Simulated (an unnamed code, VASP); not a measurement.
# Two plane-wave programs on NaF

File POSCAR:

```
NaF
1.0
    2.7364592942      0.0000000000      0.0000000000
    0.0000000000      2.7364592942      0.0000000000
    0.0000000000      0.0000000000      2.7364592942
Na F
1 1
Direct
    0.0000000000      0.0000000000      0.0000000000
    0.5000000000      0.5000000000      0.5000000000
```

File INCAR.step1:

```
SYSTEM = NaF
ALGO = Normal
EDIFF = 1E-5
ENCUT = 660
GGA = PE
GGA_COMPAT = .FALSE.
ISMEAR = 0
LASPH = .TRUE.
LCHARG = .FALSE.
LREAL = .FALSE.
LWAVE = .TRUE.
NBANDS = 15
NELM = 120
PREC = Accurate
SIGMA = 0.01
```

INCAR.step2

```
SYSTEM = NaF
ALGO = Normal
EDIFF = 1E-6
ENCUT = 660
GGA_COMPAT = .FALSE.
ISIF = 2
ISMEAR = 0
ISTART = 1
LASPH = .TRUE.
LCHARG = .TRUE.
LELF = .TRUE.
LMIXTAU = .TRUE.
LREAL = .FALSE.
LVHAR = .TRUE.
LWAVE = .FALSE.
METAGGA = R2SCAN
NBANDS = 15
NELM = 120
PREC = Accurate
SIGMA = 0.01
```

The input KPOINTS:

```
k-points
0
G
  8 8 8
  0 0 0
```

Input for the unnamed code:

```yaml
crystal:
  lattice:
    - [2.7364592942, 0.0, 0.0]
    - [0.0, 2.7364592942, 0.0]
    - [0.0, 0.0, 2.7364592942]
  atoms:
    - { symbol: Na, position: [0.0, 0.0, 0.0] }
    - { symbol: F, position: [0.5, 0.5, 0.5] }
kpoints:
  mp_grid: { grid: [8, 8, 8] }
hamiltonian:
  xc: r2scan
scf:
  occupations: { method: fixed }
  n_extra_bands: 4
output:
  forces: true
  stress: true
  eigenvalues: true
```

Alike in both runs: task single point; functional r2SCAN; k mesh 8 × 8 × 8; no spin polarisation.

|  | VASP | unnamed code |
| --- | --- | --- |
| version | VASP 6.6.1 | unnamed code |
| potentials or method | VASP PAW PBE potentials, release 64 (Na_sv, F) | plane waves, PAW |
| plane-wave cutoff (eV) | 660 | 500 |
| occupations | gaussian, width 0.01 eV | fixed |
| valence electrons in the cell | 16 | 16 |

```csv
,VASP,unnamed code,unnamed code less VASP
gap on the k mesh at the Fermi level (eV),7.50,7.50,+0.005
```

VASP's potentials were made for PBE, not for r2SCAN.

Noted on VASP's run: the cutoff is short for stress, so the pressure is rough.

A second look at the settings:

There is a fault in the input of the VASP run above. ENCUT = 660 eV leaves little margin over the default cutoff (ENMAX) of the Na_sv potential. An incomplete basis shows most in the stress, where it acts as a false pressure (Pulay stress), and so also in a relaxed cell. The usual choice for stresses is about 1.3 times the largest ENMAX.

The run was repeated with this line in the INCAR, all else as before:

```
ENCUT = 840
```

|  | first run | second run |
| --- | --- | --- |
| pressure (GPa) | -0.81 | 4.10 |
| gap on the k mesh (eV) | 7.50 | 7.50 |

With the change the pressure rises by 4.91 GPa. As far as this setting goes, the second run's values are the better ones. The other settings and the input cell are as before, and weren't tested.

Both runs used VASP 6.6.1, the later one in a build with local bug fixes that don't change this comparison.

Launch commands:

- VASP: `mpirun -np 1 vasp_std > vasp.out`
- unnamed code: `dft run input.yaml --threads 2 --pin off --max-ram 2764MiB --backend cpu --events-out ev --progress --plain --runs-dir out`
